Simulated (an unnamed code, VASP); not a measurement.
# Cross-check of TiO2 between VASP and the unnamed code, part 2 of 2

Aim: how closely do two programs agree when they are given the same cell, functional and k mesh? The cell is taken from a series of runs on this material, whose earlier steps may have relaxed, scaled, displaced or heated it; both programs get it as it stands.

VASP 6.6.1 and the unnamed code.

So far: Starting point; the unnamed code: zone-centre phonons, PBE.

## 3. VASP: zone-centre phonons, PBE

Level of this step: PBE, no spin polarisation; plane waves and PAW (Ti_sv, O) (VASP).

The same cell, functional and mesh now go to VASP, with its own data sets.

Lines of VASP's logs that name or quote its potential files are left out.

INCAR

```
SYSTEM = TiO2
PREC = Accurate
ENCUT = 600
EDIFF = 1E-08
NELM = 120
ISMEAR = 0
SIGMA = 0.01
LREAL = .FALSE.
ALGO = Normal
GGA = PE
NBANDS = 18
LASPH = .TRUE.
LORBIT = 11
LWAVE = .FALSE.
LCHARG = .FALSE.
ISIF = 2
LDIPOL = .TRUE.
IDIPOL = 3
DIPOL = 0.5 0.5 0.348
LVHAR = .TRUE.
IBRION = 8
GGA_COMPAT = .FALSE.
EFERMI = MIDGAP
NELMDL = -8
KPAR = 2
```

POSCAR

```
TiO2
1.0
    3.0257328798      0.0000000000      0.0000000000
   -1.5128664399      2.6203615390      0.0000000000
    0.0000000000      0.0000000000     28.7000000000
Ti O
1 2
Direct
    0.3333333333      0.6666666667      0.3484320557
    0.6666666666      0.3333333334      0.3871855366
    0.6666666666      0.3333333334      0.3096785747
```

KPOINTS

```
Automatic mesh
0
Gamma
12 12 1
0 0 0
```

PAW data sets: Ti_sv and O (PBE family, release 64).

The run is started by

```bash
mpirun -np 2 vasp_std
```

Numbers of over 12 decimals in the logs are rounded to 6 here.

What it wrote:

```text
[banner, memory and clock lines left out]
running    2 mpi-ranks, on    1 nodes
 distrk:  each k-point on    1 cores,    2 groups
 distr:  one band on    1 cores,    1 groups

 POSCAR found type information on POSCAR TiO
 POSCAR found :  2 types and       3 ions
 LDA part: xc-table for (Slater+PW92), standard interpolation
 POSCAR, INCAR and KPOINTS ok, starting setup
 FFT: planning ... GRIDC
 FFT: planning ... GRID_SOFT
 FFT: planning ... GRID
 WAVECAR not read
 entering main loop
       N       E                     dE             d eps       ncg     rms          rms(c)
DAV:   1     0.230373239871E+03    0.23037E+03   -0.12182E+04   844   0.117E+03
DAV:   2     0.596653528837E+01   -0.22441E+03   -0.21749E+03   944   0.294E+02
DAV:   3    -0.323433891167E+02   -0.38310E+02   -0.38150E+02  1052   0.123E+02
DAV:   4    -0.338473600587E+02   -0.15040E+01   -0.15008E+01   998   0.242E+01
DAV:   5    -0.339445922169E+02   -0.97232E-01   -0.97193E-01  1054   0.456E+00
DAV:   6    -0.339465558593E+02   -0.19636E-02   -0.19636E-02   938   0.684E-01
DAV:   7    -0.339466098790E+02   -0.54020E-04   -0.54020E-04  1064   0.104E-01
DAV:   8    -0.339466103874E+02   -0.50836E-06   -0.50828E-06   936   0.113E-02    0.198E+01
DAV:   9    -0.281787964241E+02    0.57678E+01   -0.78218E+01   844   0.771E+01    0.223E+01
DAV:  10    -0.266437741544E+02    0.15350E+01   -0.77099E+01   808   0.612E+01    0.946E+00
DAV:  11    -0.254005977475E+02    0.12432E+01   -0.21810E+00   728   0.157E+01    0.535E+00
DAV:  12    -0.249171573499E+02    0.48344E+00   -0.21774E+00   938   0.128E+01    0.188E+00
DAV:  13    -0.249175937125E+02   -0.43636E-03   -0.23507E-01   794   0.433E+00    0.108E+00
DAV:  14    -0.249491066952E+02   -0.31513E-01   -0.34118E-01   896   0.476E+00    0.164E+00
[...]
DAV:  26    -0.249116309310E+02   -0.34018E-05   -0.25115E-07   780   0.373E-03    0.295E-04
DAV:  27    -0.249116332649E+02   -0.23339E-05   -0.13481E-07   774   0.185E-03    0.495E-04
DAV:  28    -0.249116337497E+02   -0.48472E-06   -0.36518E-08   680   0.150E-03    0.164E-04
DAV:  29    -0.249116339180E+02   -0.16832E-06   -0.30689E-09   484   0.525E-04    0.896E-05
DAV:  30    -0.249116340422E+02   -0.12418E-06   -0.16196E-09   510   0.255E-04    0.443E-05
DAV:  31    -0.249116340672E+02   -0.25067E-07    0.22231E-11   446   0.126E-04    0.638E-05
DAV:  32    -0.249116340977E+02   -0.30495E-07   -0.38282E-10   474   0.162E-04    0.144E-05
DAV:  33    -0.249116341046E+02   -0.68590E-08    0.13475E-10   444   0.680E-05
   1 F= -.24911634E+02 E0= -.24911634E+02  d E =0.000000E+00
 Linear response reoptimize wavefunctions to high precision
DAV:   1    -0.249116341062E+02   -0.16489E-08    0.20888E-10   444   0.315E-05
DAV:   2    -0.249116341063E+02   -0.52751E-10    0.22828E-10   432   0.127E-05
 Linear response DOF=           4
 Linear response progress:
  Degree of freedom:   1/  4
       N       E                     dE             d eps       ncg     rms          rms(c)
RMM:   1    -0.705558506450E+00   -0.70556E+00    0.72341E+00  2734   0.126E+02
RMM:   2    -0.689173829953E+00    0.16385E-01   -0.13876E-01  4362   0.340E+00    0.249E-01
RMM:   3    -0.686059793988E+00    0.31140E-02   -0.21811E-02  4990   0.900E-01    0.134E-01
[... 8 lines left out ...]
RMM:  12    -0.686882759040E+00   -0.56290E-05   -0.12658E-05  6180   0.202E-03    0.168E-04
RMM:  13    -0.686879062716E+00    0.36963E-05   -0.77564E-06  6017   0.135E-03    0.323E-05
RMM:  14    -0.686879330769E+00   -0.26805E-06   -0.67037E-06  6167   0.951E-04    0.279E-05
[...]
RMM:  20    -0.686878883338E+00    0.12606E-06   -0.26753E-06  6102   0.268E-04    0.231E-05
RMM:  21    -0.686878920728E+00   -0.37390E-07   -0.17495E-06  5164   0.229E-04    0.258E-05
RMM:  22    -0.686878893190E+00    0.27538E-07   -0.20969E-06  5167   0.197E-04    0.276E-05
RMM:  23    -0.686878918322E+00   -0.25132E-07   -0.14654E-06  4458   0.171E-04    0.294E-05
RMM:  24    -0.686878881289E+00    0.37033E-07   -0.16784E-06  4916   0.149E-04    0.332E-05
RMM:  25    -0.686878890536E+00   -0.92473E-08   -0.11291E-06  4689   0.129E-04    0.353E-05
RMM:  26    -0.686878898514E+00   -0.79775E-08   -0.12083E-06  3929   0.113E-04    0.365E-05
RMM:  27    -0.686878908716E+00   -0.10203E-07   -0.85577E-07  4055   0.984E-05    0.372E-05
 first order change of Fermi-energy  -0.76743E-04
 force on displaced ion       1 direction 1 :  -7.489   0.011   0.000
 Linear response progress:
  Degree of freedom:   2/  4
       N       E                     dE             d eps       ncg     rms          rms(c)
RMM:   1    -0.955716999083E+00   -0.95572E+00    0.38816E-01   753   0.124E+02
RMM:   2    -0.978541786771E+00   -0.22825E-01   -0.12684E-01  1097   0.296E+00    0.750E-01
RMM:   3    -0.981369016953E+00   -0.28272E-02   -0.91885E-02  1146   0.183E+00    0.132E+00
[... 3 lines left out ...]
RMM:   7    -0.952815422268E+00   -0.63195E-03   -0.67412E-04  1321   0.111E-01    0.157E-02
RMM:   8    -0.953456113796E+00   -0.64069E-03   -0.12674E-04  1331   0.545E-02    0.814E-03
RMM:   9    -0.953619161179E+00   -0.16305E-03   -0.15276E-05  1406   0.253E-02    0.516E-03
RMM:  10    -0.953855195167E+00   -0.23603E-03   -0.11982E-05  1320   0.185E-02    0.312E-03
RMM:  11    -0.954087684387E+00   -0.23249E-03   -0.78042E-07  1326   0.151E-02    0.174E-03
RMM:  12    -0.954083321061E+00    0.43633E-05    0.39080E-06  1391   0.776E-03    0.127E-03
RMM:  13    -0.954086849829E+00   -0.35288E-05    0.69210E-06  1348   0.450E-03    0.523E-04
RMM:  14    -0.954086844926E+00    0.49028E-08    0.29409E-06  1391   0.257E-03    0.247E-04
[...]
RMM:  21    -0.954054253988E+00   -0.39438E-08    0.22841E-07  1424   0.845E-05    0.141E-06
RMM:  22    -0.954054394533E+00   -0.14054E-06    0.12862E-07  1542   0.441E-05    0.133E-06
RMM:  23    -0.954054471044E+00   -0.76511E-07    0.32259E-08  1453   0.253E-05    0.677E-07
RMM:  24    -0.954054754062E+00   -0.28302E-06    0.84918E-08  1385   0.172E-05    0.992E-07
RMM:  25    -0.954054793794E+00   -0.39732E-07    0.17126E-08  1389   0.102E-05    0.422E-07
RMM:  26    -0.954054846672E+00   -0.52878E-07    0.33072E-08  1295   0.722E-06    0.252E-07
RMM:  27    -0.954054858688E+00   -0.12016E-07    0.16335E-08  1103   0.467E-06    0.205E-07
RMM:  28    -0.954054861574E+00   -0.28869E-08    0.96000E-09   870   0.322E-06    0.135E-07
 first order change of Fermi-energy   0.11730E+00
 force on displaced ion       1 direction 3 :   0.000  -0.000 -52.217
 Linear response progress:
  Degree of freedom:   3/  4
       N       E                     dE             d eps       ncg     rms          rms(c)
RMM:   1    -0.366189312732E+00   -0.36619E+00    0.17807E-01  5883   0.371E+00
RMM:   2    -0.354917510433E+00    0.11272E-01   -0.12494E-02  4996   0.867E-01    0.186E-01
RMM:   3    -0.356635046311E+00   -0.17175E-02   -0.28132E-03  5810   0.296E-01    0.997E-02
RMM:   4    -0.358463163044E+00   -0.18281E-02   -0.86943E-04  5697   0.185E-01    0.240E-02
RMM:   5    -0.358707841735E+00   -0.24468E-03   -0.36831E-04  6524   0.844E-02    0.596E-03
RMM:   6    -0.358704912843E+00    0.29289E-05   -0.71090E-05  6686   0.382E-02    0.441E-03
RMM:   7    -0.358698869765E+00    0.60431E-05   -0.16246E-05  6617   0.187E-02    0.305E-03
RMM:   8    -0.358695002268E+00    0.38675E-05   -0.10364E-05  6438   0.109E-02    0.660E-04
RMM:   9    -0.358697993156E+00   -0.29909E-05   -0.54457E-06  6749   0.596E-03    0.197E-04
RMM:  10    -0.358700234235E+00   -0.22411E-05   -0.18688E-06  6733   0.321E-03    0.946E-05
RMM:  11    -0.358700157091E+00    0.77144E-07   -0.14484E-06  6736   0.177E-03    0.702E-05
RMM:  12    -0.358700038161E+00    0.11893E-06   -0.43296E-07  6739   0.101E-03    0.548E-05
RMM:  13    -0.358699799246E+00    0.23892E-06   -0.31912E-07  6663   0.593E-04    0.989E-06
RMM:  14    -0.358699793446E+00    0.58007E-08   -0.27419E-08  6865   0.340E-04    0.143E-05
 first order change of Fermi-energy  -0.10115E-03
 force on displaced ion       2 direction 1 :   2.365   0.010   0.004
 Linear response progress:
  Degree of freedom:   4/  4
       N       E                     dE             d eps       ncg     rms          rms(c)
RMM:   1    -0.436967255649E+00   -0.43697E+00   -0.14800E-02  1490   0.468E+00
RMM:   2    -0.393373210247E+00    0.43594E-01   -0.21474E-02  1313   0.105E+00    0.405E-01
RMM:   3    -0.396164324592E+00   -0.27911E-02   -0.15016E-02  1266   0.704E-01    0.490E-01
RMM:   4    -0.392294175876E+00    0.38701E-02   -0.50936E-03  1288   0.441E-01    0.102E-01
RMM:   5    -0.393227580820E+00   -0.93340E-03   -0.83576E-04  1357   0.182E-01    0.225E-02
RMM:   6    -0.393273115584E+00   -0.45535E-04   -0.32779E-04  1473   0.861E-02    0.793E-03
RMM:   7    -0.393315390608E+00   -0.42275E-04   -0.62905E-05  1586   0.406E-02    0.830E-03
RMM:   8    -0.393317841333E+00   -0.24507E-05   -0.16036E-05  1565   0.203E-02    0.667E-03
RMM:   9    -0.393348261748E+00   -0.30420E-04   -0.12312E-06  1450   0.158E-02    0.196E-03
RMM:  10    -0.393357933992E+00   -0.96722E-05    0.22008E-06  1587   0.642E-03    0.996E-04
RMM:  11    -0.393372568742E+00   -0.14635E-04    0.92261E-06  1451   0.497E-03    0.697E-04
RMM:  12    -0.393379219458E+00   -0.66507E-05    0.35357E-06  1561   0.301E-03    0.396E-04
RMM:  13    -0.393381021392E+00   -0.18019E-05    0.15268E-06  1508   0.200E-03    0.187E-04
RMM:  14    -0.393379552939E+00    0.14685E-05    0.19320E-06  1553   0.122E-03    0.159E-04
[...]
RMM:  19    -0.393371073993E+00    0.55713E-06    0.36159E-07  1577   0.113E-04    0.119E-05
RMM:  20    -0.393370756311E+00    0.31768E-06   -0.54433E-08  1484   0.880E-05    0.506E-06
RMM:  21    -0.393370721465E+00    0.34846E-07    0.15541E-07  1554   0.516E-05    0.407E-06
RMM:  22    -0.393370738229E+00   -0.16763E-07    0.72409E-09  1559   0.314E-05    0.133E-06
RMM:  23    -0.393370760487E+00   -0.22258E-07    0.25630E-08  1499   0.199E-05    0.849E-07
RMM:  24    -0.393370790103E+00   -0.29616E-07    0.18083E-08  1527   0.120E-05    0.687E-07
RMM:  25    -0.393370806353E+00   -0.16250E-07    0.17501E-08  1503   0.706E-06    0.343E-07
RMM:  26    -0.393370815901E+00   -0.95477E-08    0.29815E-09  1356   0.428E-06    0.345E-07
 first order change of Fermi-energy  -0.22154E+01
 force on displaced ion       2 direction 3 :   0.000   0.000 -10.931
 Linear response finished
```

Parts of OUTCAR (step 3):

```text
ion  position               nearest neighbor table
   1  0.333  0.667  0.348-   2 2.07   2 2.07   2 2.07   3 2.07   3 2.07   3 2.07
   2  0.667  0.333  0.387-   1 2.07   1 2.07   1 2.07
   3  0.667  0.333  0.310-   1 2.07   1 2.07   1 2.07

  LATTYP: Found a hexagonal cell.
 ALAT       =     3.0257328798
 C/A-ratio  =     9.4853052600

 Subroutine GETGRP returns: Found 12 space group operations
 (whereof  6 operations were pure point group operations)

The static configuration has the point symmetry C_3v.
 The point group associated with its full space group is D_3h.

 Found     19 irreducible k-points:

   k-points           NKPTS =     19   k-points in BZ     NKDIM =     19   number of bands    NBANDS=     18

   dimension x,y,z NGX =    24 NGY =   24 NGZ =  240
   dimension x,y,z NGXF=    48 NGYF=   48 NGZF=  480

   ENCUT  =  600.0 eV  44.10 Ry    6.64 a.u.   6.04  6.04 57.32*2*pi/ulx,y,z

   NELECT =      24.0000    total number of electrons

 k-points in reciprocal lattice and weights: Automatic mesh
   0.00000000  0.00000000  0.00000000       0.007
   0.08333333 -0.00000000  0.00000000       0.042
   0.16666667  0.00000000  0.00000000       0.042
   0.25000000 -0.00000000  0.00000000       0.042
   0.33333333  0.00000000  0.00000000       0.042
   0.41666667  0.00000000  0.00000000       0.042
   0.50000000 -0.00000000  0.00000000       0.021
   0.08333333  0.08333333  0.00000000       0.042
   0.16666667  0.08333333  0.00000000       0.083
[...]
0.33333333  0.25000000  0.00000000       0.083
   0.33333333  0.33333333  0.00000000       0.014

 dipolmoment           0.000000      0.000000     -0.000000 electrons x Angstroem

 average (electrostatic) potential at core
       1 -87.7936       2 -80.5733       3 -80.5733

  Total       -4.8590604     -4.8590604      0.0335149      0.0000000      0.0000000     -0.0000000
  in kB      -34.2128447    -34.2128447      0.2359800      0.0000000      0.0000000     -0.0000000
  external PRESSURE =     -22.7299031 kB  Pullay stress =       0.0000000 kB

  energy-cutoff  :      600.00
  volume of cell :      227.55
      direct lattice vectors                 reciprocal lattice vectors
     3.025732880  0.000000000  0.000000000     0.330498441  0.190813364  0.000000000
    -1.512866440  2.620361539  0.000000000     0.000000000  0.381626728  0.000000000
     0.000000000  0.000000000 28.700000000     0.000000000  0.000000000  0.034843206

 POSITION                                       TOTAL-FORCE (eV/Angst)
 -----------------------------------------------------------------------------------
     -0.00000      1.74691     10.00000        -0.000000     -0.000000     -0.000000
      1.51287      0.87345     11.11222         0.000000      0.000000      0.051155
      1.51287      0.87345      8.88778         0.000000      0.000000     -0.051155
 -----------------------------------------------------------------------------------
    total drift:                                0.000001     -0.000001     -0.000160

 Eigenvectors and eigenvalues of the dynamical matrix
 ----------------------------------------------------

   1 f  =   21.106173 THz   132.613994 2PiTHz  704.026139 cm-1    87.288077 meV
             X         Y         Z           dx          dy          dz
     -0.000000  1.746908 10.000000     0.000000    0.000000   -0.000000
      1.512866  0.873454 11.112225    -0.000000   -0.000000    0.707107
      1.512866  0.873454  8.887775    -0.000000   -0.000000   -0.707107

   2 f  =   17.321657 THz   108.835181 2PiTHz  577.788288 cm-1    71.636585 meV
             X         Y         Z           dx          dy          dz
     -0.000000  1.746908 10.000000     0.000000    0.000000   -0.961629
      1.512866  0.873454 11.112225    -0.000000   -0.000000    0.193998
      1.512866  0.873454  8.887775    -0.000000   -0.000000    0.193998

   3 f  =    9.760192 THz    61.325092 2PiTHz  325.564948 cm-1    40.364891 meV
             X         Y         Z           dx          dy          dz
     -0.000000  1.746908 10.000000    -0.000001    0.633488    0.000000
      1.512866  0.873454 11.112225     0.000001   -0.547126    0.000000
      1.512866  0.873454  8.887775     0.000001   -0.547126    0.000000

   4 f  =    9.760192 THz    61.325092 2PiTHz  325.564948 cm-1    40.364891 meV
             X         Y         Z           dx          dy          dz
     -0.000000  1.746908 10.000000     0.633488    0.000001    0.000000
      1.512866  0.873454 11.112225    -0.547126   -0.000001   -0.000000
      1.512866  0.873454  8.887775    -0.547126   -0.000001   -0.000000

   5 f/i=    0.007030 THz     0.044171 2PiTHz    0.234499 cm-1     0.029074 meV
             X         Y         Z           dx          dy          dz
     -0.000000  1.746908 10.000000    -0.009574   -0.773693    0.000000
      1.512866  0.873454 11.112225    -0.005543   -0.447909    0.000000
      1.512866  0.873454  8.887775    -0.005543   -0.447909    0.000000

   6 f/i=    0.007030 THz     0.044171 2PiTHz    0.234499 cm-1     0.029074 meV
             X         Y         Z           dx          dy          dz
     -0.000000  1.746908 10.000000    -0.773693    0.009574    0.000000
      1.512866  0.873454 11.112225    -0.447909    0.005543   -0.000000
      1.512866  0.873454  8.887775    -0.447909    0.005543   -0.000000

   7 f/i=   11.369973 THz    71.439646 2PiTHz  379.261467 cm-1    47.022408 meV
             X         Y         Z           dx          dy          dz
     -0.000000  1.746908 10.000000     0.000000   -0.000000   -0.000000
      1.512866  0.873454 11.112225    -0.707107    0.000001    0.000000
      1.512866  0.873454  8.887775     0.707107   -0.000001    0.000000

   8 f/i=   11.369973 THz    71.439646 2PiTHz  379.261467 cm-1    47.022408 meV
             X         Y         Z           dx          dy          dz
     -0.000000  1.746908 10.000000    -0.000000   -0.000000    0.000000
      1.512866  0.873454 11.112225     0.000001    0.707107    0.000000
      1.512866  0.873454  8.887775    -0.000001   -0.707107    0.000000

   9 f/i=   12.043266 THz    75.670074 2PiTHz  401.720121 cm-1    49.806925 meV
             X         Y         Z           dx          dy          dz
     -0.000000  1.746908 10.000000     0.000000   -0.000000   -0.274354
      1.512866  0.873454 11.112225    -0.000000    0.000000   -0.679974
      1.512866  0.873454  8.887775     0.000000   -0.000000   -0.679974

 ELASTIC MODULI CONTR FROM IONIC RELAXATION (kBar)
 Direction    XX          YY          ZZ          XY          YZ          ZX
 --------------------------------------------------------------------------------
 XX         -25.6994     11.3191    -61.4678      0.0000      0.0000     -0.0000
 YY          11.3191    -25.6994    -61.4678     -0.0000     -0.0000     -0.0000
 ZZ         -61.4678    -61.4678   -525.4814      0.0000     -0.0000     -0.0000
 XY           0.0000     -0.0000      0.0000    -18.5092      0.0000      0.0000
 YZ           0.0000     -0.0000     -0.0000      0.0000      0.0000      0.0000
 ZX          -0.0000     -0.0000     -0.0000      0.0000      0.0000     -0.0000
 --------------------------------------------------------------------------------

 vacuum level on the upper side and lower side of the slab         1.853         1.853
```

This run has no spin polarisation, so a moment on Ti, if there is one, isn't seen. The gap is read on the k-mesh alone, so it is an upper bound where the band edges lie off the mesh. Energies printed during the response cycles are not total energies of the cell.

## 4. Side by side

Known differences besides the potentials themselves: fixed occupations in the unnamed code, narrow Gaussian smearing in VASP; the unnamed code cuts the interaction across the vacuum, VASP repeats the sheet with a dipole correction (LDIPOL); the cutoff is 420 eV in the unnamed code and 600 eV in VASP. Total energies have different zeros and are not compared.

Both answers:

| quantity | unnamed code | VASP | difference |
| --- | --- | --- | --- |
| frequency 3 of the sorted lists (cm⁻¹) | 0.0 | -379.3 | +379.3 |

That frequency is where the two lists differ most. Here are all the zone-centre modes by rising frequency (cm⁻¹; imaginary ones negative). Three are rigid translations and should lie at zero:

| program | modes |
| --- | --- |
| unnamed code | -381.3, -381.3, 0.0, 0.0, 0.0, 318.8, 318.8, 515.4, 703.7 |
| VASP | -401.7, -379.3, -379.3, -0.2, -0.2, 325.6, 325.6, 577.8, 704.0 |

Not compared: the zone-centre modes one by one (VASP has an acoustic mode far from zero). Where the cell holds vacuum, a pressure given here is an average over it and none of the material.

## 5. Results

| Quantity | Value |
| --- | --- |
| difference in frequency 3 of the sorted lists (zone-centre phonons, PBE) | 379 cm⁻¹ |

**Reading.** The difference in frequency 3 of the sorted lists is 379 cm⁻¹ (zone-centre phonons, PBE). What causes the difference of the zone-centre phonons, PBE pair stays open here. Such differences can come from data sets, numerical settings and the points named under the comparisons, not from the functional's error against experiment.

## Going back: the dipole correction in a response run

The input of VASP's phonon run in step 3 combines linear response (IBRION = 8) with the dipole correction (LDIPOL). VASP doesn't warn of that, but in this version the combination can spoil the modes that move atoms along the normal. The modes show it: a free slab can be moved in any direction at no cost, so three of them must be zero, yet only two lie within 10 cm⁻¹ of zero.

The rerun leaves the dipole correction out. Changes to INCAR:

```diff
-LDIPOL = .TRUE.
-IDIPOL = 3
-DIPOL = 0.5 0.5 0.348
-LVHAR = .TRUE.
```

VASP rounds the bands to 24 for these ranks. The runs of the test:

| run | LDIPOL |
| --- | --- |
| first run | on |
| rerun | off |
| finite displacements | on |

The modes in cm⁻¹, with imaginary ones negative and each column sorted, so that a row need not be the same vibration throughout:

| no. | first run | rerun | finite displacements | unnamed code, unchanged |
| --- | --- | --- | --- | --- |
| 1 | -401.7 | -379.2 | -379.2 | -381.3 |
| 2 | -379.3 | -379.2 | -379.2 | -381.3 |
| 3 | -379.3 | -0.2 | -0.1 | 0.0 |
| 4 | -0.2 | -0.2 | -0.1 | 0.0 |
| 5 | -0.2 | -0.1 | 0.0 | 0.0 |
| 6 | 325.6 | 325.5 | 325.8 | 318.8 |
| 7 | 325.6 | 325.5 | 325.8 | 318.8 |
| 8 | 577.8 | 511.2 | 515.9 | 515.4 |
| 9 | 704.0 | 703.4 | 703.4 | 703.7 |

Finite displacements (IBRION = 6) are an independent check, and do work with the dipole correction. Row by row, the rerun and that check differ by at most 4.8 cm⁻¹. Differences are taken before rounding. The first run was on 2 MPI ranks of Intel Xeon Platinum 8259CL at 2.50GHz (Skylake/Cascade Lake), shared host. The new runs used another build of VASP 6.6.1, on 16 MPI ranks of AMD EPYC (Zen 4) in a virtual machine, shared host.

Row by row, the first run and the rerun differ most at no. 1 (-401.7 against -379.2 cm⁻¹), no. 3 (-379.3 against -0.2 cm⁻¹) and no. 8 (577.8 against 511.2 cm⁻¹). Row by row, the rerun and the unnamed code differ most at no. 6 (325.5 against 318.8 cm⁻¹) and no. 7 (325.5 against 318.8 cm⁻¹). The new values replace the first ones. The other numbers above are still those of the first settings.

[Lines on the potential files, build, host, timing and source positions are cut from VASP's logs without a mark.]

[Logs are printed without paths, hosts, clocks, repeated set-up lines and the standing remarks that a program may print on its own settings, such as how far it seeks lower states.]

[Hosts, paths, dates, database ids (printed as entryN), source tags and the programs' standing remarks are cut or masked in the printed files.]

[VASP runs that did not converge can be left out without a line of their own.]
